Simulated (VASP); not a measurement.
# Al9O in VASP: relaxation of the atoms with PBE

Aim: the relaxation of the atoms of Al9O with PBE.

Program: VASP 6.6.1. These are calculated values, not measurements. Logs are shortened: lines on timing, memory, paths and dates and some standing lists are left out, and cuts for length are marked.

**1. The cell of the first run**

The cell holds a slab with vacuum, 10 atoms: a = 2.854 Å, b = 2.854 Å, c = 34.261 Å, α = 90.00°, β = 90.00°, γ = 120.00°.

**2. Relaxation of the atoms, PBE**

Input file INCAR:

```
ALGO = Normal
DIPOL = 0.5 0.5 0.422
EDIFF = 1E-6
EDIFFG = -0.025
ENCUT = 520
GGA = PE
IBRION = 2
IDIPOL = 3
ISIF = 2
ISMEAR = 0
KPAR = 4
LASPH = T
LCHARG = F
LDIPOL = T
LREAL = F
LWAVE = F
NELM = 100
NSW = 36
PREC = Accurate
SIGMA = 0.1
```

Input file KPOINTS:

```
k-points
0
Gamma
  9 9 1
```

Input file POSCAR:

```
Al9O
1.0
    2.8535431553      0.0000000000      0.0000000000
   -1.4267715777      2.4712408633      0.0000000000
    0.0000000000      0.0000000000     34.2605581409
Al O
9 1
Selective dynamics
Direct
    0.3333333333      0.6666666667      0.1167523303  F F F
    0.0000000000      0.0000000000      0.1852090272  F F F
    0.6666666667      0.3333333333      0.2536657241  F F F
    0.0000000000      0.0000000000      0.3221224210  F F F
    0.3333333333      0.6666666667      0.3899858410  F F F
    0.0000000000      0.0000000000      0.4578168561  F F F
    0.6666666667      0.3333333333      0.5268325031  F F F
    0.0000000000      0.0000000000      0.5950901736  F F F
    0.3333333333      0.6666666667      0.6643370504  F F F
    0.3333333333      0.8333333333      0.7117216477  F F T
```

Potentials or basis: VASP PAW PBE potentials, release 64 (Al, O).

Command:

```
$ cat potpaw_PBE.64/Al/POTCAR potpaw_PBE.64/O/POTCAR > POTCAR
$ mpirun -np 4 vasp_std > vasp.out
```

OUTCAR:

```text
EDIFF = 1E-6
   EDIFFG = -0.025
   ENCUT = 520
   GGA = PE
   IBRION = 2
   ISIF = 2
   ISMEAR = 0
   LASPH = T
   LREAL = F
   NELM = 100
   NSW = 36
   PREC = Accurate

 ion  position               nearest neighbor table
   1  0.333  0.667  0.117-   2 2.87   2 2.87   2 2.87
   2  0.000  0.000  0.185-   1 2.87   3 2.87   3 2.87   1 2.87   3 2.87   1 2.87
   3  0.667  0.333  0.254-   2 2.87   4 2.87   2 2.87   4 2.87   2 2.87   4 2.87
   4  0.000  0.000  0.322-   5 2.85   5 2.85   5 2.85   3 2.87   3 2.87   3 2.87
   5  0.333  0.667  0.390-   6 2.85   6 2.85   6 2.85   4 2.85   4 2.85   4 2.85
   6  0.000  0.000  0.458-   5 2.85   5 2.85   5 2.85   7 2.88   7 2.88   7 2.88
   7  0.667  0.333  0.527-   8 2.86   8 2.86   8 2.86   6 2.88   6 2.88   6 2.88
   8  0.000  0.000  0.595-   7 2.86   7 2.86   7 2.86   9 2.89   9 2.89   9 2.89
   9  0.333  0.667  0.664-  10 1.69   8 2.89   8 2.89   8 2.89
  10  0.333  0.833  0.712-   9 1.69

  LATTYP: Found a hexagonal cell.
 ALAT       =     2.8535431553
 C/A-ratio  =    12.0063220622

  Lattice vectors:

 A1 = (   2.8535431553,   0.0000000000,   0.0000000000)
 A2 = (  -1.4267715777,   2.4712408633,   0.0000000000)
 A3 = (   0.0000000000,   0.0000000000,  34.2605581409)

Analysis of symmetry for initial positions (statically):
=====================================================================
 Subroutine PRICEL returns:
 Original cell was already a primitive cell.

 Routine SETGRP: Setting up the symmetry group for a
 hexagonal supercell.

 Subroutine GETGRP returns: Found  1 space group operations
 (whereof  1 operations were pure point group operations)
 out of a pool of 24 trial point group operations.

The static configuration has the point symmetry C_1 .

Analysis of symmetry for dynamics (positions and initial velocities):
=====================================================================
 Subroutine PRICEL returns:
 Original cell was already a primitive cell.

 Routine SETGRP: Setting up the symmetry group for a
 hexagonal supercell.

 Subroutine GETGRP returns: Found  1 space group operations
 (whereof  1 operations were pure point group operations)
 out of a pool of 24 trial point group operations.

The dynamic configuration has the point symmetry C_1 .

Analysis of constrained symmetry for selective dynamics:
=====================================================================
 Subroutine PRICEL returns:
 Original cell was already a primitive cell.

 Routine SETGRP: Setting up the symmetry group for a
[... 139 lines left out ...]
   IALGO  =     38    algorithm
   IMIX   =      4    mixing-type and parameters
     AMIX     =   0.40;   BMIX     =  1.00
     AMIX_MAG =   1.60;   BMIX_MAG =  1.00
  volume/ion in A,a.u.               =      24.16       163.04
  Fermi-wavevector in a.u.,A,eV,Ry     =   0.843105  1.593237  9.671368  0.710825
  Thomas-Fermi vector in A             =   1.957919
   LORBIT       =      0    0 simple, 1 ext, 2 COOP (PROOUT), +10 PAW based schemes
   GGA     = PE    functional components
   LHFCALC =     F    Hartree Fock is set to
   AEXX    =    0.0000 exact exchange contribution
   IVDW    =     0    specifies the selected vdW correction
   LEPSILON=     F    determine dielectric tensor
   LRPA    =     F    only Hartree local field effects (RPA)
 conjugate gradient relaxation of ions
 non-spin polarized calculation
 Gauss-broadening in eV      SIGMA  =   0.10
  energy-cutoff  :      520.00
  volume of cell :      241.60
 maximum number of plane-waves:      6547
 NGX is ok and might be reduce to    24
   NGX = 11   NGY = 11   NGZ =127

 dipolmoment           0.000000      0.000000     -0.089892 electrons x Angstroem

--------------------------------------- Ionic step        1  -------------------------------------------

 number of electron      33.0000004 magnetization

 Free energy of the ion-electron system (eV)
  ---------------------------------------------------
  ext. energy  EPLUGINS =         0.00000000
  ---------------------------------------------------
  free energy    TOTEN  =       -38.22192902 eV

  energy without entropy =      -38.19037998  energy(sigma->0) =      -38.20615450

------------------------ aborting loop because EDIFF is reached ----------------------------------------

  FORCE on cell =-STRESS in cart. coord.  units (eV):
  Direction    XX          YY          ZZ          XY          YZ          ZX
  --------------------------------------------------------------------------------------
  -------------------------------------------------------------------------------------
  Total        0.3391683      0.2275728     -1.2541685     -0.0034609      1.2564527     -0.6746360
  in kB        2.2492197      1.5091662     -8.3171115     -0.0229509      8.3322595     -4.4738984
  external PRESSURE =      -1.5195752 kB  Pullay stress =       0.0000000 kB
[... 75 lines left out ...]
--------------------------------------- Ionic step        3  -------------------------------------------

 number of electron      32.9999995 magnetization

 dipolmoment           0.000000      0.000000      0.218855 electrons x Angstroem

 Free energy of the ion-electron system (eV)
  ---------------------------------------------------
  ext. energy  EPLUGINS =         0.00000000
  ---------------------------------------------------
  free energy    TOTEN  =       -38.22946510 eV

  energy without entropy =      -38.19707659  energy(sigma->0) =      -38.21327084

 E-fermi :   2.3883     XC(G=0):  -7.1100

 val. band max:        2.3735068762   @ k =  -0.1111  -0.4444   0.0000
 cond. band min:       2.3890698877   @ k =  -0.2222  -0.4444   0.0000
 fundamental gap:      0.0155630115
 Fermi energy:         2.3883318573

 k-point     1 :       0.0000    0.0000    0.0000
  band No.  band energies     occupation
      1     -14.6587      2.00000
      2      -8.6868      2.00000
      3      -8.4098      2.00000
      4      -8.0393      2.00000
      5      -7.4494      2.00000
      6      -6.7226      2.00000
[... 589 lines left out ...]
     21       3.9782      0.00000
     22       4.2212      0.00000

 [... further k-points ...]

------------------------ aborting loop because EDIFF is reached ----------------------------------------

 vacuum level on the upper side and lower side of the slab       (xc-potential included)         2.525        -3.027

  FORCE on cell =-STRESS in cart. coord.  units (eV):
  Direction    XX          YY          ZZ          XY          YZ          ZX
  --------------------------------------------------------------------------------------
  -------------------------------------------------------------------------------------
  Total        0.4456150      0.3573707     -0.2683260     -0.0414047      1.5509276     -0.8436617
  in kB        2.9551288      2.3699302     -1.7794240     -0.2745786     10.2850915     -5.5948049
  external PRESSURE =       1.1818783 kB  Pullay stress =       0.0000000 kB
[... 25 lines left out ...]
  FREE ENERGIE OF THE ION-ELECTRON SYSTEM (eV)
  ---------------------------------------------------
  free  energy   TOTEN  =       -38.2294650952 eV

  energy  without entropy=      -38.1970765924  energy(sigma->0) =      -38.21327084

 reached required accuracy - stopping structural energy minimisation

 vacuum level on the upper side and lower side of the slab        11.808         6.170
```

OSZICAR:

```text
N       E                     dE             d eps       ncg     rms          rms(c)
DAV:   1     0.122438353735E+03    0.12244E+03   -0.11650E+04  1804   0.115E+03
DAV:   2    -0.232203172098E+02   -0.14566E+03   -0.13724E+03  2478   0.189E+02
DAV:   3    -0.415576449661E+02   -0.18337E+02   -0.17965E+02  2536   0.611E+01
[... 65 lines left out ...]
DAV:   7    -0.382294747043E+02   -0.10711E-04   -0.13613E-04  2642   0.500E-02    0.298E-02
DAV:   8    -0.382294659852E+02    0.87192E-05   -0.75868E-05  2540   0.347E-02    0.171E-02
DAV:   9    -0.382294672792E+02   -0.12940E-05   -0.29615E-05  2178   0.213E-02    0.173E-02
DAV:  10    -0.382294645399E+02    0.27392E-05   -0.55539E-06  1588   0.107E-02    0.338E-03
DAV:  11    -0.382294650952E+02   -0.55524E-06   -0.90214E-07  1262   0.543E-03
   3 F= -.38229465E+02 E0= -.38213271E+02  d E =-.753608E-02
```

CONTCAR:

```text
Al9O
   1.00000000000000
     2.8535431553000001    0.0000000000000000    0.0000000000000000
    -1.4267715777000001    2.4712408632999998    0.0000000000000000
     0.0000000000000000    0.0000000000000000   34.2605581409000024
  Al              O
     9     1
Selective dynamics
Direct
     0.3333333332999970    0.6666666667000030    0.1167523303000024   F   F   F
     0.0000000000000000    0.0000000000000000    0.1852090272000027   F   F   F
     0.6666666667000030    0.3333333332999970    0.2536657241000029   F   F   F
     0.0000000000000000    0.0000000000000000    0.3221224210000031   F   F   F
     0.3333333332999970    0.6666666667000030    0.3899858409999979   F   F   F
     0.0000000000000000    0.0000000000000000    0.4578168561000027   F   F   F
     0.6666666667000030    0.3333333332999970    0.5268325031000032   F   F   F
     0.0000000000000000    0.0000000000000000    0.5950901735999992   F   F   F
     0.3333333332999970    0.6666666667000030    0.6643370504000004   F   F   F
     0.3333333332999970    0.8333333332999970    0.7109818647671978   F   F   T

  0.00000000E+00  0.00000000E+00  0.00000000E+00
  0.00000000E+00  0.00000000E+00  0.00000000E+00
  0.00000000E+00  0.00000000E+00  0.00000000E+00
  0.00000000E+00  0.00000000E+00  0.00000000E+00
  0.00000000E+00  0.00000000E+00  0.00000000E+00
  0.00000000E+00  0.00000000E+00  0.00000000E+00
  0.00000000E+00  0.00000000E+00  0.00000000E+00
  0.00000000E+00  0.00000000E+00  0.00000000E+00
  0.00000000E+00  0.00000000E+00  0.00000000E+00
  0.00000000E+00  0.00000000E+00  0.00000000E+00
```

Wall time 7.3 min (4 MPI ranks of Intel Xeon Platinum 8259CL at 2.50GHz (Skylake/Cascade Lake), shared host); peak memory 0.52 GiB.

What came out:

```yaml
Free_energy: -38.2295 eV
Energy_gained_by_relaxing: 0.8 meV/atom
Ionic_steps: 3
```

Step by step:
| step | energy change (eV) | largest force on free atoms (eV/Å) | pressure (GPa) |
| --- | --- | --- | --- |
| 1 | 0.0000 | 0.5901 | -0.15 |
| 2 | -0.0074 | 0.0736 | 0.18 |
| 3 | -0.0075 | 0.0058 | 0.12 |

Final structure:
```cif
data_structure
_symmetry_space_group_name_H-M 'P 1'
_symmetry_Int_Tables_number 1
_cell_length_a 2.8535
_cell_length_b 2.8535
_cell_length_c 34.2606
_cell_angle_alpha 90.000
_cell_angle_beta 90.000
_cell_angle_gamma 120.000
_cell_volume 241.60
loop_
_atom_site_label
_atom_site_type_symbol
_atom_site_fract_x
_atom_site_fract_y
_atom_site_fract_z
_atom_site_occupancy
Al1 Al 0.33333 0.66667 0.11675 1
Al2 Al 0.00000 0.00000 0.18521 1
Al3 Al 0.66667 0.33333 0.25367 1
Al4 Al 0.00000 0.00000 0.32212 1
Al5 Al 0.33333 0.66667 0.38999 1
Al6 Al 0.00000 0.00000 0.45782 1
Al7 Al 0.66667 0.33333 0.52683 1
Al8 Al 0.00000 0.00000 0.59509 1
Al9 Al 0.33333 0.66667 0.66434 1
O1 O 0.33333 0.83333 0.71098 1
```

Levels at points of the mesh, in eV from the Fermi level:
| k point | band 13 | band 14 | band 15 | band 16 | band 17 | band 18 | band 19 | band 20 |
| --- | --- | --- | --- | --- | --- | --- | --- | --- |
| (0.00, 0.00, 0.00) | -1.39 | -0.10 | 0.33 | 0.33 | 1.45 | 2.92 | 4.04 | 5.14 |

Caveat: the highest band isn't always empty, so the run may have too few bands.

Checking the settings:

The output of the VASP run above holds a warning:

```
Your highest band is occupied at some k-points! Unless you are
performing a calculation for an insulator or semiconductor, without
unoccupied bands, you have included TOO FEW BANDS!! Please increase
the parameter NBANDS in file INCAR to ensure that the highest band
is unoccupied at all k-points. It is always recommended to include
a few unoccupied bands to accelerate the convergence of
molecular-dynamics runs (even for insulators or semiconductors),
since the presence of unoccupied bands improves wavefunction
prediction and helps to suppress 'band-crossings'.
```

With 22 bands the highest one wasn't always empty. A run without an empty band can't tell whether further states should be occupied, and if they should, its results are off.

So the calculation was run again with this line in the INCAR, and nothing else changed:

```
NBANDS = 31
```

The warning no longer appears.

|  | first run | second run |
| --- | --- | --- |
| energy per atom, σ → 0 (eV) | -3.8213 | -3.8213 |
| pressure (GPa) | 0.12 | 0.11 |

Here the changes are small in absolute terms, which could only be known by checking.

Both runs used VASP 6.6.1, the later one in a build with local bug fixes. The second took 15 min on one core of an Intel Xeon 6975P-C, on a shared host.
